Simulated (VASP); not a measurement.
# CsMgBiO3 (P1) in VASP: further runs, part 2 of 2

VASP 6.6.1.

## 3. Single point, PBE

The input, INCAR:

```
  ALGO = Normal
  EDIFF = 1E-6
  ENCUT = 520
  GGA = PE
  GGA_COMPAT = F
  ISIF = 2
  ISMEAR = 0
  LASPH = T
  LCHARG = F
  LREAL = F
  LWAVE = F
  NBANDS = 35
  NELM = 120
  PREC = Accurate
  SIGMA = 0.01
```

The input, KPOINTS:

```
k-points
0
Gamma
  2 2 2
```

The input, POSCAR:

```
CsMgBiO3
1.0
    3.2305168900      1.8651397900      3.7970092100
   -3.2305168900      1.8651397900      3.7970092100
    0.0000000000     -3.7302795900      3.7970092100
Cs Mg Bi O
1 1 1 3
Direct
    0.9152526184      0.9262700503      0.9164635307
    0.3008248680      0.2968118879      0.3057808579
    0.5665291657      0.5631355911      0.5655183845
    0.5084418716      0.9731557397      0.4654240026
    0.4758597745      0.4879884837      0.9853877301
    0.9835775670      0.4656363034      0.5126828721
```

Potentials or basis: VASP PAW PBE potentials, release 64 (Cs_sv, Mg_sv, Bi_d, O).

The run is started by

```console
$ cat potpaw_PBE.64/Cs_sv/POTCAR potpaw_PBE.64/Mg_sv/POTCAR potpaw_PBE.64/Bi_d/POTCAR potpaw_PBE.64/O/POTCAR > POTCAR
$ mpirun -np 1 vasp_std > vasp.out
```

OUTCAR:

```text
EDIFF = 1E-6
   ENCUT = 520
   GGA = PE
   ISIF = 2
   ISMEAR = 0
   LASPH = T
   LREAL = F
   NELM = 120
   PREC = Accurate

 ion  position               nearest neighbor table
   1  0.915  0.926  0.916-
   2  0.301  0.297  0.306-   5 1.89   6 1.90   4 1.91   3 3.01
   3  0.567  0.563  0.566-   4 2.06   6 2.10   5 2.11   2 3.01
   4  0.508  0.973  0.465-   2 1.91   3 2.06
   5  0.476  0.488  0.985-   2 1.89   3 2.11
   6  0.984  0.466  0.513-   2 1.90   3 2.10

  LATTYP: Found a trigonal (rhomboedric) cell.
 ALAT       =     5.3228060977
 COS(alpha) =     0.2632964948

  Lattice vectors:

 A1 = (   3.2305168900,   1.8651397900,   3.7970092100)
 A2 = (  -3.2305168900,   1.8651397900,   3.7970092100)
 A3 = (   0.0000000000,  -3.7302795900,   3.7970092100)

Analysis of symmetry for initial positions (statically):
=====================================================================
 Subroutine PRICEL returns:
 Original cell was already a primitive cell.

 Routine SETGRP: Setting up the symmetry group for a
 trigonal (rhombohedral) supercell.

 Subroutine GETGRP returns: Found  1 space group operations
 (whereof  1 operations were pure point group operations)
 out of a pool of 12 trial point group operations.

The static configuration has the point symmetry C_1 .

Analysis of symmetry for dynamics (positions and initial velocities):
=====================================================================
 Subroutine PRICEL returns:
 Original cell was already a primitive cell.

 Routine SETGRP: Setting up the symmetry group for a
 trigonal (rhombohedral) supercell.

 Subroutine GETGRP returns: Found  1 space group operations
 (whereof  1 operations were pure point group operations)
 out of a pool of 12 trial point group operations.

The dynamic configuration has the point symmetry C_1 .

[... 107 lines left out ...]
   IMIX   =      4    mixing-type and parameters
     AMIX     =   0.40;   BMIX     =  1.00
     AMIX_MAG =   1.60;   BMIX_MAG =  1.00
  volume/ion in A,a.u.               =      22.88       154.39
  Fermi-wavevector in a.u.,A,eV,Ry     =   1.184542  2.238460 19.090879  1.403140
  Thomas-Fermi vector in A             =   2.320754
   LORBIT       =      0    0 simple, 1 ext, 2 COOP (PROOUT), +10 PAW based schemes
   GGA     = PE    functional components
   LHFCALC =     F    Hartree Fock is set to
   AEXX    =    0.0000 exact exchange contribution
   IVDW    =     0    specifies the selected vdW correction
   LEPSILON=     F    determine dielectric tensor
   LRPA    =     F    only Hartree local field effects (RPA)
 non-spin polarized calculation
 Gauss-broadening in eV      SIGMA  =   0.01
  energy-cutoff  :      520.00
  volume of cell :      137.27
 maximum number of plane-waves:      3698
 NGX is ok and might be reduce to    40
   NGX = 19   NGY = 19   NGZ = 19

 number of electron      52.0000007 magnetization

 Free energy of the ion-electron system (eV)
  ---------------------------------------------------
  ext. energy  EPLUGINS =         0.00000000
  ---------------------------------------------------
  free energy    TOTEN  =       -30.33810531 eV

  energy without entropy =      -30.33810531  energy(sigma->0) =      -30.33810531

 E-fermi :   1.8836     XC(G=0):  -8.4451

 val. band max:        1.7623698419   @ k =   0.5000   0.5000   0.5000
 cond. band min:       4.2778965859   @ k =   0.5000   0.5000   0.5000
 fundamental gap:      2.5155267440
 Fermi energy:         1.8836412265

 k-point     1 :       0.0000    0.0000    0.0000
  band No.  band energies     occupation
      1     -71.9566      2.00000
      2     -38.8658      2.00000
      3     -38.6771      2.00000
      4     -38.6688      2.00000
      5     -20.5569      2.00000
      6     -20.5198      2.00000
[... 293 lines left out ...]
     34       9.8627      0.00000
     35       9.9516      0.00000

------------------------ aborting loop because EDIFF is reached ----------------------------------------

  FORCE on cell =-STRESS in cart. coord.  units (eV):
  Direction    XX          YY          ZZ          XY          YZ          ZX
  --------------------------------------------------------------------------------------
  -------------------------------------------------------------------------------------
  Total        0.3567353      0.3766997      1.7650020     -0.2829960      0.3604468     -0.4425493
  in kB        4.1637091      4.3967272     20.6005819     -3.3030453      4.2070285     -5.1653043
  external PRESSURE =       9.7203394 kB  Pullay stress =       0.0000000 kB

 VOLUME and BASIS-vectors are now :
 -----------------------------------------------------------------------------
  energy-cutoff  :      520.00
  volume of cell :      137.27
      direct lattice vectors                 reciprocal lattice vectors
     3.230516890  1.865139790  3.797009210     0.154773993  0.089358807  0.087788392
    -3.230516890  1.865139790  3.797009210    -0.154773993  0.089358807  0.087788392
     0.000000000 -3.730279590  3.797009210     0.000000000 -0.178717614  0.087788392

 POSITION                                       TOTAL-FORCE (eV/Angst)
 -----------------------------------------------------------------------------------
     -0.03559      0.01603     10.47210         0.107819     -0.065495     -0.073703
      0.01296     -0.02597      3.43029         0.010181     -0.058024     -0.042860
      0.01096     -0.00256      6.43663         0.373229     -0.297737      0.248909
     -1.50127      1.02723      7.39286        -0.139011     -0.009148      0.151801
     -0.03918     -1.87806      7.40127        -0.118750      0.504877     -0.127483
      1.67322      0.79054      7.44934        -0.233469     -0.074471     -0.156665
 -----------------------------------------------------------------------------------
    total drift:                                0.001522     -0.001818     -0.001601

  FREE ENERGIE OF THE ION-ELECTRON SYSTEM (eV)
  ---------------------------------------------------
  free  energy   TOTEN  =       -30.3381053122 eV

  energy  without entropy=      -30.3381053122  energy(sigma->0) =      -30.33810531
```

stdout:

```text
POSCAR found type information on POSCAR CsMgBiO
 POSCAR found :  4 types and       6 ions
 scaLAPACK will be used
 LDA part: xc-table for (Slater+PW92), standard interpolation
 POSCAR, INCAR and KPOINTS ok, starting setup
 FFT: planning ... GRIDC
 FFT: planning ... GRID_SOFT
 FFT: planning ... GRID
 WAVECAR not read
 entering main loop
```

It took 40 s on 1 thread of Intel Xeon Platinum 8259CL at 2.50GHz (Skylake/Cascade Lake), shared host; peak memory 0.25 GiB.

Results:

* Free energy: -30.3381 eV
* Largest force: 0.538 eV/Å
* Band gap on the k mesh: 2.52 eV, direct

Forces in eV/Å, atoms in the order of the input:
```
Cs   0.108 -0.065 -0.074
Mg   0.010 -0.058 -0.043
Bi   0.373 -0.298  0.249
O   -0.139 -0.009  0.152
O   -0.119  0.505 -0.127
O   -0.233 -0.074 -0.157
```

Caveat: the k points lie up to 0.63 Å⁻¹ apart; the cutoff is under 1.25 times the usual one of these potentials, so pressure, stress and relaxed cells hold a basis-set (Pulay) error; spin-orbit coupling is left out, which moves the levels of the heavy elements. Expect the measured gap to be larger: semilocal functionals such as PBE lack the derivative discontinuity.

Follow-up:

There is a fault in the input of one of the VASP runs behind these results (CsMgBiO3, PBE, 2×2×2 mesh, Cs_sv Mg_sv Bi_d). ENCUT = 520 eV leaves little margin over the default cutoff (ENMAX) of the Mg_sv potential. An incomplete basis shows most in the stress, where it acts as a false pressure (Pulay stress), and so also in a relaxed cell. The usual choice for stresses is about 1.3 times the largest ENMAX.

So the calculation was run again with this line in the INCAR, all else as before:

```
ENCUT = 650
```

|  | first run | second run |
| --- | --- | --- |
| pressure (GPa) | 0.97 | 1.13 |
| gap on the k mesh (eV) | 2.52 | 2.52 |
| largest force on an atom (eV/Å) | 0.538 | 0.540 |

Here the changes are small in absolute terms, which could only be known by checking.

Both runs used VASP 6.6.1, the later one in a build with local bug fixes that don't change this comparison. The second took 50 s on one core of an Intel Xeon 6975P-C, on a shared host.
